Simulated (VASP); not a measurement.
Runs of VASP 6.6.1 on C2N. The structure is that of space group P6_3/mmc (No. 194), or close to it. The cells are those of the table. The cell was generated, and may not be a known phase.

```csv
task,cell,k mesh,cutoff (eV),gap on the mesh (eV),pressure (GPa),relaxed volume (Å³/atom)
single point,"a = 6.123, b = 6.123, c = 2.495 Å, angles 90.0, 90.0, 120.0°, 6 atoms",6 × 6 × 4,520,none,-0.1,-
single point,"a = 6.188, b = 6.188, c = 2.497 Å, angles 90.0, 90.0, 120.0°, 6 atoms",3 × 3 × 6,520,none,0.0,-
single point,"a = 6.638, b = 6.638, c = 2.494 Å, angles 90.0, 90.0, 120.0°, 6 atoms",6 × 6 × 14,520,none,-0.2,-
relaxation of cell and atoms,"relaxed from a = 4.107, b = 4.107, c = 5.098 Å, angles 90.0, 90.0, 120.0°, 6 atoms",6 × 6 × 4,600,none,0.4,10.21
relaxation of cell and atoms,"relaxed from a = 6.638, b = 6.638, c = 2.494 Å, angles 90.0, 90.0, 120.0°, 6 atoms",6 × 6 × 14,600,-,0.0,(a)
relaxation of cell and atoms,"relaxed from a = 6.123, b = 6.123, c = 2.495 Å, angles 90.0, 90.0, 120.0°, 6 atoms",3 × 3 × 6,600,-,0.1,(b)
single point,"a = 4.107, b = 4.107, c = 5.098 Å, angles 90.0, 90.0, 120.0°, 6 atoms",6 × 6 × 4,520,none,-30.9,-
relaxation of cell and atoms,"relaxed from a = 6.188, b = 6.188, c = 2.497 Å, angles 90.0, 90.0, 120.0°, 6 atoms",6 × 6 × 14,600,-,0.0,15.47
```

Alike in all rows: level PBE; potentials or basis VASP PAW PBE potentials, release 64 (C, N); no spin polarisation; smearing gaussian 0.1 eV.

Question: Fill in the values left out.

Answer: (a) 14.92; (b) 13.51.

Caveats: some runs use coarse meshes; the highest band isn't always empty, so the run may have too few bands (at least some runs); the volume moved by over 15 % at a fixed basis, so the end points are rough (at least some runs); the cell stands under tension (at least some runs).

A gap of «none» marks levels without a gap at the run's occupations.

Wall times with 6 atoms in the input: PBE single point (4 runs), 24 to 98 s each; PBE cell relaxation (4 runs), 40 s to 8.6 min each. They ran on one MPI rank of AMD EPYC 9R45 (Zen 5). Launch command: `mpirun -np 1 vasp_std > vasp.out`. Each time covers all that its run computed. The hosts were shared with other jobs, which can slow a run.

A second look at the settings:

There is a warning in the output of some of the VASP runs behind these results:

```
Your highest band is occupied at some k-points! Unless you are
performing a calculation for an insulator or semiconductor, without
unoccupied bands, you have included TOO FEW BANDS!! Please increase
the parameter NBANDS in file INCAR to ensure that the highest band
is unoccupied at all k-points. It is always recommended to include
a few unoccupied bands to accelerate the convergence of
molecular-dynamics runs (even for insulators or semiconductors),
since the presence of unoccupied bands improves wavefunction
prediction and helps to suppress 'band-crossings'.
```

With so few bands the highest one wasn't always empty. A run without an empty band can't tell whether further states should be occupied, and if they should, its results are off.

The runs in the next table were repeated with the change shown and all else as before. The warning no longer appears. No other runs are compared here.

| run | change | quantity | first run | second run |
| --- | --- | --- | --- | --- |
| C2N, PBE, 6×6×14 mesh, input cell of 15.86 Å³ per atom | NBANDS default → 24 | relaxed volume per atom (Å³) | 14.92 | 15.30 |
| C2N, PBE, 6×6×14 mesh, input cell of 13.80 Å³ per atom | NBANDS default → 24 | relaxed volume per atom (Å³) | 15.47 | 15.47 |
| C2N, PBE, 6×6×4 mesh, input cell of 12.41 Å³ per atom | NBANDS default → 24 | relaxed volume per atom (Å³) | 10.21 | 10.21 |
| C2N, PBE, 3×3×6 mesh, input cell of 13.50 Å³ per atom | NBANDS default → 24 | relaxed volume per atom (Å³) | 13.51 | 13.51 |

As far as this setting goes, the second runs' values are the better ones. But at least one second run ends far from its input cell, whose plane waves it kept, so it should be relaxed again from there. The other settings and the input cells are as before, and weren't tested. What the text above works out from the first values needs another look.

All runs used VASP 6.6.1, the later ones in a build with local bug fixes. The second runs took 38 s to 19 min each on one core of an Intel Xeon, on a shared host.
